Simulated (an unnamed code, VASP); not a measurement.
# GaSb: VASP beside the unnamed code, part 2 of 3

One calculation is typed for both programs; each brings its own data sets. How far apart do they land? The cell is taken from a series of runs on this material, whose earlier steps may have relaxed, scaled, displaced or heated it; both programs get it as it stands.

VASP 6.6.1 and the unnamed code.

So far: Set-up; VASP: zone-centre phonons, LDA, pair 1.

## 3. The unnamed code: zone-centre phonons, LDA, pair 1

Level of this step: the unnamed code beside VASP: Kohn-Sham DFT, plane waves, LDA (unnamed code).

The unnamed code runs on its PAW soft_1 files.

The same cell, functional (in two slightly different forms) and mesh now go to the unnamed code, which takes its cutoff from its data sets.

Contents of input.yaml:

```yaml
crystal:
  lattice:
    - [4.2686047967, 0.0, 0.0]
    - [-2.1343023983, 3.6597529907, 0.0]
    - [0.0, 0.0, 25.2]
  atoms:
    - { symbol: Ga, position: [0.3327346454, 0.6654692908, 0.4100200407] }
    - { symbol: Sb, position: [0.6672653546, 0.3345307092, 0.383630753] }
  periodic: [true, true, false]
kpoints:
  mp_grid: { grid: [9, 9, 1] }
hamiltonian:
  xc: lda
  pseudopotentials: { kind: paw, paw: { folder: soft_1 }, xc_functional: pbe }
scf:
  occupations: { method: fixed }
output:
  eigenvalues: true
phonons:
  method: dfpt
```

On the command line:

```bash
> dft run input.yaml --threads 4 --pin off --max-ram 16384MiB --backend cpu --events-out ev --progress --plain --runs-dir out
```

Numbers of over 12 decimals in the logs are rounded to 6 here.

Output:

```text
zone centre: on kpoints.mp_grid the ground state, and the responses unless they are solved on pairs of k-points, stand on 25 of the mesh's 81 k-points, reduced under 2 symmetry operations, with k and −k counted as one. Each operation leaves every solved displacement unchanged or reverses it
Engine: dft, aarch64-unknown-linux-gnu
Pseudopotentials: kind: paw
Pseudopotential: Ga, paw, valence charge 13, recommended cutoff 420 eV (normal), soft_1/Ga.paw
Pseudopotential: Sb, paw, valence charge 15, recommended cutoff 420 eV (normal), soft_1/Sb.paw
Functional definition: SPW92
  exchange = slater_x
  correlation = pw_c
Crystal: 2 atoms, lattice volume = 393.675 Å³
Basis set: ecut = 420 eV, 7675 PW (Γ), exchange–correlation on 60×60×360 points (8 copies of the dense FFT grid, shifted against one another)
Bands: 18, of which v1, the nominal top of the filled ones, is band 14 counted from 1 (13 counted from 0)
Symmetry: 2 space group operations
k-points: 25 of 81 (time reversal used)
Non-local potential: Ga, projectors of the file, l = 0: 2, l = 1: 2, l = 2: 3, l = 3: 1
Non-local potential: Sb, projectors of the file, l = 0: 2, l = 1: 2, l = 2: 2, l = 3: 1
PAW form: soft (Blöchl's): semilocal exchange-correlation on the pseudo side does not see the compensation charge
PAW frozen core: Ga, regenerated for the run's functional, and the local potential with it (the file was generated under x = pbe(κ = 0.804, μ = 0.219515), c = pbe(β = 0.066725))
PAW frozen core: Sb, regenerated for the run's functional, and the local potential with it (the file was generated under x = pbe(κ = 0.804, μ = 0.219515), c = pbe(β = 0.066725))
PAW one-centre angular grid: Ga, 590 points (default); XC on 64 Gauss nodes
PAW one-centre angular grid: Sb, 590 points (default); XC on 64 Gauss nodes
Initial density: superposition of atomic densities (neutral atoms: chi_scale 0, normalization atom)
Initial wavefunctions: pseudopotential atomic-orbital guess
Functional: x = slater, c = lda
iter 1 solved again at ethr=2.35e-3 eV; its pass at ethr=3.10e-3 eV (dr2=6.57e-1 eV) is discarded
SCF iter   1: F=—  HF=-10042.286529 eV  |F-HF|=—  |Δ(HF+E_count)|=         —  Δρ=1.07e-2  dr2=6.57e-1  ethr=2.35e-3  ⟨swp⟩=1.4  Hψ=2931  notcnv=0  defer=44
preconditioner: auto → Resta (q_TF=auto, 1.756 Å⁻¹)  ε∞=1.3  [insulator: Δε(μ)=1.047 eV  Ē_g=13.956 eV  n_scr=32 (ndim 8)  ℏωp=7.9 eV  f_vac=0.784  ε∞_Penn≈1.3  vacuum switching on, ρ_ref=1.4e-2 e/Å³]
SCF iter   2: F=—  HF=-10042.123604 eV  |F-HF|=—  |Δ(HF+E_count)|=   1.63e-1  Δρ=5.34e-3  dr2=2.09e-1  ethr=2.35e-3  ⟨swp⟩=4.1  Hψ=878  notcnv=0  defer=50
SCF iter   3: F=—  HF=-10042.119494 eV  |F-HF|=—  |Δ(HF+E_count)|=   4.11e-3  Δρ=3.26e-3  dr2=2.19e-1  ethr=7.45e-4  ⟨swp⟩=5.0  Hψ=1080  notcnv=0  defer=50
SCF iter   4: F=—  HF=-10042.081021 eV  |F-HF|=—  |Δ(HF+E_count)|=   3.85e-2  Δρ=8.28e-4  dr2=2.05e-3  ethr=7.45e-4  ⟨swp⟩=3.3  Hψ=772  notcnv=0  defer=50
SCF iter   5: F=—  HF=-10042.080646 eV  |F-HF|=—  |Δ(HF+E_count)|=   3.74e-4  Δρ=4.45e-4  dr2=3.52e-4  ethr=7.31e-6  ⟨swp⟩=4.1  Hψ=1175  notcnv=0  defer=50
SCF iter   6: F=—  HF=-10042.080631 eV  |F-HF|=—  |Δ(HF+E_count)|=   1.52e-5  Δρ=5.93e-5  dr2=9.25e-6  ethr=1.26e-6  ⟨swp⟩=2.1  Hψ=730  notcnv=0  defer=50
SCF iter   7: F=—  HF=-10042.080627 eV  |F-HF|=—  |Δ(HF+E_count)|=   4.07e-6  Δρ=1.18e-5  dr2=4.41e-7  ethr=3.30e-8  ⟨swp⟩=3.1  Hψ=948  notcnv=0  defer=50
SCF iter   8: F=—  HF=-10042.080577 eV  |F-HF|=—  |Δ(HF+E_count)|=   4.98e-5  Δρ=3.14e-6  dr2=2.71e-8  ethr=1.58e-9  ⟨swp⟩=2.6  Hψ=844  notcnv=0  defer=49
SCF iter   9: F=—  HF=-10042.080577 eV  |F-HF|=—  |Δ(HF+E_count)|=   1.74e-8  Δρ=4.22e-7  dr2=6.01e-10  ethr=9.67e-11  ⟨swp⟩=2.8  Hψ=858  notcnv=0  defer=49
SCF iter  10: F=-10042.080577 eV  HF=-10042.080577 eV  |F-HF|=6.37e-11  |Δ(HF+E_count)|=   1.82e-9  Δρ=9.92e-8  dr2=4.73e-11  ethr=1.00e-12  ⟨swp⟩=21.0  Hψ=4517  notcnv=0
SCF 1 converged in 10 iterations: F = -10042.080577 eV  dr2 = 4.73e-11
  greatest PAW one-centre occupation: 0.996 electrons in one spin orbital (limit 2), on the Sb atom at site 1 (counted from 0), in its partial waves of l = 2
DFPT response loops at Γ: preconditioner auto → none (the input reference at scf.mixing.eps_inf says where Resta's filter doesn't serve); β = 0.50; Broyden in place of MSR1
SCF converged after 10 iterations
Free energy (F): -10042.080577 eV
Harris-Foulkes:  -10042.080577 eV  (|F-HF|=6.37e-11)
Internal energy: -10042.080577 eV  (E = F + TS)
E sigma→0 (E₀):  -10042.080577 eV
Fermi energy:    -5.061647 eV
--- Per-component energies (eV) ---
  E_band       = -602.802278
  E_kinetic    = 276.370087
  E_local      = -28613.839618  (includes V_loc(G=0)·N_el)
  E_nonlocal   = 301.274835
  E_hartree    = 14172.878909
  E_xc         = -160.620544
  E_vxc        = -146.317473  (∫ρ·V_xc dr)
  E_paw        = -6308.751657  (= ΣΔE_a)
  E_vpaw       = -766.047823  (= ΣTr[D̂ρ^β])
  E_aug_tail   = -0.000081  (compensation charges beyond the density's cutoff)
  E_ewald      = 10288.320199
  E_core_change = 2.287292  (= ΣΔE_core)
  E_smearing   = -0.000000  (= −TS)
  E_closure    = -0.000000  (closes the sum)
  Σ components = -10042.080577   (vs F -10042.080577, Δ=0.00e0)
--- Band table (eV; the first three rows and the last of 25) ---
  k-point 0: bands = [... 10 lower, -15.4554, -7.7219, -5.1473, -5.0616, -4.0126, -2.1402 (-2.1402°), -0.8012, -0.7637]
  k-point 1: bands = [... 10 lower, -15.3352, -7.7916, -6.1925, -5.4014, -3.0105, -2.0612 (-2.0612°), -0.8569, -0.3307]
  k-point 2: bands = [... 10 lower, -14.9846, -8.6363, -6.6856, -5.9099, -2.8635, -2.0290, -0.2804, 0.2744]
  k-point 24: bands = [... 10 lower, -14.1844, -10.3637, -7.3895, -5.9700, -3.0467, -0.5878 (-0.5878°), -0.1362, 0.4631]
  ° read free of the cell's end (the report's vacuum.weakly_bound_levels)
--- Phonons (Γ-DFPT): 6 representative perturbations + reference, on 25 of 81 k-points (Σ response iterations 20) ---
  k mesh reduced under 2 symmetry operations, with k and −k counted as one. Each operation leaves every solved displacement unchanged or reverses it
  ASR residual: 2.088e-4 → 0.000e0 eV/Å²; symmetrization residual: 1.936e-5 eV/Å²
  ASR residual per site (eV/Å²): 7.65e-5 2.09e-4
  Γ frequencies (cm⁻¹): 0.00 0.00 0.00 128.88 247.82 248.51
  non-analytic LO–TO correction: not included (Born effective charges unavailable; polar crystals: no LO–TO splitting at Γ)
```

Elapsed: 32 s, on 4 threads of Arm Neoverse V1, shared host; peak memory 1 GiB.

Reading the cycles: dr2 is the Hartree energy of the density residual (eV), the measure of convergence; HF is the Harris–Foulkes estimate of the energy, which meets the free energy F at convergence.

## 4. Side by side

Known differences besides the potentials themselves: the two LDA forms differ slightly; fixed occupations in the unnamed code, narrow Gaussian smearing in VASP; the unnamed code cuts the interaction across the vacuum, VASP repeats the sheet with a dipole correction (LDIPOL); the data sets hold 28 valence electrons in the unnamed code (on its PAW soft_1 files) and 18 in VASP; the cutoff is 420 eV in the unnamed code and 500 eV in VASP; VASP's log shows a relativistic correction to its local exchange, the unnamed code's none. Total energies have different zeros and are not compared.

Both answers:

| quantity | unnamed code | VASP | difference |
| --- | --- | --- | --- |
| frequency 1 of the sorted lists (cm⁻¹) | 0.0 | -77.5 | +77.5 |

That frequency is where the two lists differ most. Here are all the zone-centre modes by rising frequency (cm⁻¹; imaginary ones negative). Three are rigid translations and should lie at zero:

| program | modes |
| --- | --- |
| unnamed code | 0.0, 0.0, 0.0, 128.9, 247.8, 248.5 |
| VASP | -77.5, -0.2, -0.1, 102.3, 250.2, 250.8 |

Not compared: the zone-centre modes one by one (VASP has an acoustic mode far from zero). Where the cell holds vacuum, a pressure given here is an average over it and none of the material.

## 5. Further runs

Further runs change the set-up of one program: the unnamed code's method, potentials or start, or VASP's data sets, cutoff or form of LDA. The table gives that difference for each run.

| run | frequency 1 of the sorted lists (cm⁻¹) |
| --- | --- |
| as above | 78 |
| VASP with the data sets Ga_d and Sb_d_GW | 211 |

## 6. VASP: zone-centre phonons, LDA, pair 2

Second derivatives magnify differences that forces hide, and they need a tight electronic threshold.

Contents of INCAR:

```
SYSTEM = GaSb
PREC = Accurate
ENCUT = 500
EDIFF = 1E-08
NELM = 120
ISMEAR = 0
SIGMA = 0.01
LREAL = .FALSE.
ALGO = Normal
GGA = CA
NBANDS = 15
LORBIT = 11
LWAVE = .FALSE.
LCHARG = .FALSE.
ISIF = 2
LDIPOL = .TRUE.
IDIPOL = 3
DIPOL = 0.5 0.5 0.397
LVHAR = .TRUE.
IBRION = 8
LASPH = .TRUE.
GGA_COMPAT = .FALSE.
EFERMI = MIDGAP
NELMDL = -8
KPAR = 2
```

Contents of POSCAR:

```
GaSb
1.0
    4.2686047967      0.0000000000      0.0000000000
   -2.1343023983      3.6967201926      0.0000000000
    0.0000000000      0.0000000000     25.2000000000
Ga Sb
1 1
Direct
    0.3333333333      0.6666666667      0.4097773206
    0.6666666667      0.3333333333      0.3838734731
```

Contents of KPOINTS:

```
Automatic mesh
0
Gamma
9 9 1
0 0 0
```

The projector-augmented-wave data sets are Ga_d and Sb (LDA family, release 64).

On the command line:

```bash
> mpirun -np 2 vasp_std
```

Output:

```text
[... set-up lines as in an earlier step ...]
 entering main loop
       N       E                     dE             d eps       ncg     rms          rms(c)
DAV:   1     0.692128080766E+02    0.69213E+02   -0.67722E+03   456   0.813E+02
DAV:   2    -0.197037948716E+01   -0.71183E+02   -0.68527E+02   416   0.165E+02
DAV:   3    -0.763090279284E+01   -0.56605E+01   -0.56400E+01   472   0.492E+01
DAV:   4    -0.783132185934E+01   -0.20042E+00   -0.20031E+00   516   0.109E+01
[...]
DAV:  26    -0.762501631347E+01   -0.57065E-07   -0.26826E-10   285   0.998E-05    0.114E-05
DAV:  27    -0.762501632408E+01   -0.10612E-07    0.42676E-10   355   0.745E-05    0.653E-06
DAV:  28    -0.762501632425E+01   -0.17189E-09    0.52019E-10   355   0.432E-05
   1 F= -.76250163E+01 E0= -.76250163E+01  d E =0.000000E+00
 Linear response reoptimize wavefunctions to high precision
DAV:   1    -0.762501632774E+01   -0.34856E-08    0.57111E-10   390   0.227E-05
DAV:   2    -0.762501632779E+01   -0.47294E-10    0.58538E-10   334   0.120E-05
 Linear response DOF=           4
 Linear response progress:
[...]
RMM:  10    -0.263650513634E-01    0.30176E-07    0.97815E-09  2572   0.175E-04    0.101E-05
RMM:  11    -0.263650643804E-01   -0.13017E-07    0.26686E-09  2731   0.773E-05    0.547E-06
RMM:  12    -0.263650555015E-01    0.88789E-08   -0.15467E-09  2509   0.365E-05    0.474E-06
 first order change of Fermi-energy   0.45362E+00
 force on displaced ion       2 direction 1 :  -9.935   0.002   0.000
 Linear response progress:
  Degree of freedom:   4/  4
       N       E                     dE             d eps       ncg     rms          rms(c)
RMM:   1    -0.398453977653E-01   -0.39845E-01   -0.20935E-03   695   0.116E+00
RMM:   2    -0.399419862840E-01   -0.96589E-04   -0.19583E-03   708   0.273E-01    0.712E-02
RMM:   3    -0.393125940115E-01    0.62939E-03   -0.77681E-04   662   0.147E-01    0.264E-02
RMM:   4    -0.392776634374E-01    0.34931E-04   -0.11708E-04   721   0.665E-02    0.181E-02
[...]
RMM:  20    -0.394637166379E-01   -0.50894E-07   -0.12417E-10   708   0.162E-05    0.928E-07
RMM:  21    -0.394637887657E-01   -0.72128E-07   -0.10435E-10   690   0.134E-05    0.393E-07
RMM:  22    -0.394637929759E-01   -0.42102E-08   -0.83239E-11   613   0.118E-05    0.355E-07
 first order change of Fermi-energy  -0.16370E+01
 force on displaced ion       2 direction 3 :  -0.000   0.000  -4.056
 Linear response finished
```

Parts of OUTCAR (step 6):

```text
  Total        0.0886110      0.0886110      0.0064976      0.0000000      0.0000000      0.0000000
  in kB        0.3570221      0.3570221      0.0261793      0.0000000      0.0000000      0.0000000
  external PRESSURE =       0.2467412 kB  Pullay stress =       0.0000000 kB

 POSITION                                       TOTAL-FORCE (eV/Angst)
 -----------------------------------------------------------------------------------
     -0.00000      2.46448     10.32639        -0.000000     -0.000000      0.014432
      2.13430      1.23224      9.67361         0.000000      0.000000     -0.014432
 -----------------------------------------------------------------------------------
    total drift:                                0.000000     -0.000000      0.000329

[... 2 further parts left out ...]
```

## 7. The unnamed code: zone-centre phonons, LDA, pair 2

The same cell, functional (in two slightly different forms) and mesh now go to the unnamed code, which takes its cutoff from its data sets.

The cell is taken from a series of runs on this material, whose earlier steps may have relaxed, scaled, displaced or heated it; both programs get it as it stands.

input.yaml, the sections that differ from step 3:

```yaml
crystal:
  lattice:
    - [4.2686047967, 0.0, 0.0]
    - [-2.1343023983, 3.6967201926, 0.0]
    - [0.0, 0.0, 25.2]
  atoms:
    - { symbol: Ga, position: [0.3333333333, 0.6666666667, 0.4097773206] }
    - { symbol: Sb, position: [0.6666666667, 0.3333333333, 0.3838734731] }
  periodic: [true, true, false]
# kpoints, hamiltonian, scf, output, phonons: as in step 3
```

On the command line:

```bash
> dft run input.yaml --threads 4 --pin off --max-ram 16384MiB --backend cpu --events-out ev --progress --plain --runs-dir out
```

Output:

```text
[...]
Crystal: 2 atoms, lattice volume = 397.652 Å³
Basis set: ecut = 420 eV, 7759 PW (Γ), exchange–correlation on 60×60×360 points (8 copies of the dense FFT grid, shifted against one another)
Bands: 18, of which v1, the nominal top of the filled ones, is band 14 counted from 1 (13 counted from 0)
Symmetry: 6 space group operations
k-points: 25 of 81 (irreducible under 2 space group operations, time reversal used)
[...]
k-point 2: bands = [... 10 lower, -14.9704, -8.6961, -6.6803, -5.8987, -2.8786, -2.0302, -0.3607, 0.2618]
  k-point 24: bands = [... 10 lower, -14.1682, -10.3822, -7.4100, -5.9499, -3.0567, -0.7549, -0.2175, 0.4367]
  ° read free of the cell's end (the report's vacuum.weakly_bound_levels)
[...]
ASR residual: 2.085e-4 → 0.000e0 eV/Å²; symmetrization residual: 5.125e-5 eV/Å²
  ASR residual per site (eV/Å²): 2.08e-4 3.54e-5
  Γ frequencies (cm⁻¹): 0.00 0.00 0.00 127.03 244.66 244.66
[...]
[key lines of the parts left out:]
SCF converged after 10 iterations
Free energy (F): -10042.082731 eV
Fermi energy:    -5.160582 eV
```

Elapsed: 26 s, on 4 threads of Arm Neoverse V1, shared host; peak memory 1 GiB.

## 8. Comparison

What differs besides the data sets and the points named for the pairs above, as far as they apply: the data sets hold 28 valence electrons in the unnamed code (on its PAW soft_1 files) and 18 in VASP. Total energies have different zeros and are not compared.

Compared:

| quantity | unnamed code | VASP | difference |
| --- | --- | --- | --- |
| frequency 1 of the sorted lists (cm⁻¹) | 0.0 | -78.6 | +78.6 |

That frequency is where the two lists differ most. Here are all the zone-centre modes by rising frequency (cm⁻¹; imaginary ones negative). Three are rigid translations and should lie at zero:

| program | modes |
| --- | --- |
| unnamed code | 0.0, 0.0, 0.0, 127.0, 244.7, 244.7 |
| VASP | -78.6, -0.1, -0.1, 100.7, 247.0, 247.0 |

Not compared: the zone-centre modes one by one (VASP has an acoustic mode far from zero). Where the cell holds vacuum, a pressure given here is an average over it and none of the material.

## A fault in the set-up: the dipole correction in a response run

The input of VASP's phonon run in step 6 combines linear response (IBRION = 8) with the dipole correction (LDIPOL). VASP doesn't warn of that, but in this version the combination can spoil the modes that move atoms along the normal. The modes show it: a free slab can be moved in any direction at no cost, so three of them must be zero, yet only two lie within 10 cm⁻¹ of zero.

The rerun leaves the dipole correction out. Changes to INCAR:

```diff
-LDIPOL = .TRUE.
-IDIPOL = 3
-DIPOL = 0.5 0.5 0.397
-LVHAR = .TRUE.
-KPAR = 2
+KPAR = 4
```

KPAR shares the k points among the ranks. Before and after:

| run | LDIPOL |
| --- | --- |
| first run | on |
| rerun | off |
| finite displacements | on |

The modes in cm⁻¹, with imaginary ones negative and each column sorted, so that a row need not be the same vibration throughout:

| no. | first run | rerun | finite displacements | unnamed code, unchanged |
| --- | --- | --- | --- | --- |
| 1 | -78.6 | -0.3 | -0.2 | 0.0 |
| 2 | -0.1 | -0.1 | -0.1 | 0.0 |
| 3 | -0.1 | -0.1 | -0.1 | 0.0 |
| 4 | 100.7 | 125.7 | 125.5 | 127.0 |
| 5 | 247.0 | 247.0 | 247.0 | 244.7 |
| 6 | 247.0 | 247.0 | 247.0 | 244.7 |

Finite displacements (IBRION = 6) are an independent check, and do work with the dipole correction. Row by row, the rerun and that check differ by at most 0.2 cm⁻¹. The first run was on 2 MPI ranks of Intel Xeon Platinum 8488C (Sapphire Rapids), shared host. The new runs used another build of VASP 6.6.1, on 4 MPI ranks of AMD EPYC (Zen 4) in a virtual machine, shared host.

The same test was made on these other runs of the study (modes are numbered from the lowest):

| run | quantity | first | rerun |
| --- | --- | --- | --- |
| LDA phonon run, Ga_d + Sb | mode 1 (cm⁻¹) | -77.5 | -0.7 |
|  | mode 4 (cm⁻¹) | 102.3 | 128.0 |
| LDA phonon run, Ga_d + Sb_d_GW | mode 1 (cm⁻¹) | -211.3 | -0.5 |
|  | mode 4 (cm⁻¹) | 208.0 | 129.5 |

The run with the data sets Ga_d and Sb_d_GW had the dipole correction on too, so the difference in frequency given for it above doesn't measure what the data sets change. Row by row, its rerun and the unnamed code differ by at most 1.6 cm⁻¹.

Row by row, the first run and the rerun differ most at no. 1 (-78.6 against -0.3 cm⁻¹) and no. 4 (100.7 against 125.7 cm⁻¹). Row by row, the rerun and the unnamed code differ by at most 2.4 cm⁻¹. The new values replace the first ones. Whatever else rests on the first run is still printed as it gave it, and may be off too.

(Continued in part 3 of 3.)

[Lines on the potential files, build, host, timing and source positions are cut from VASP's logs without a mark.]

[Logs are printed without paths, hosts, clocks, repeated set-up lines and the standing remarks that a program may print on its own settings, such as how far it seeks lower states.]

[Hosts, paths, dates, database ids (printed as entryN), source tags and the programs' standing remarks are cut or masked in the printed files.]

[VASP runs that did not converge can be left out without a line of their own.]
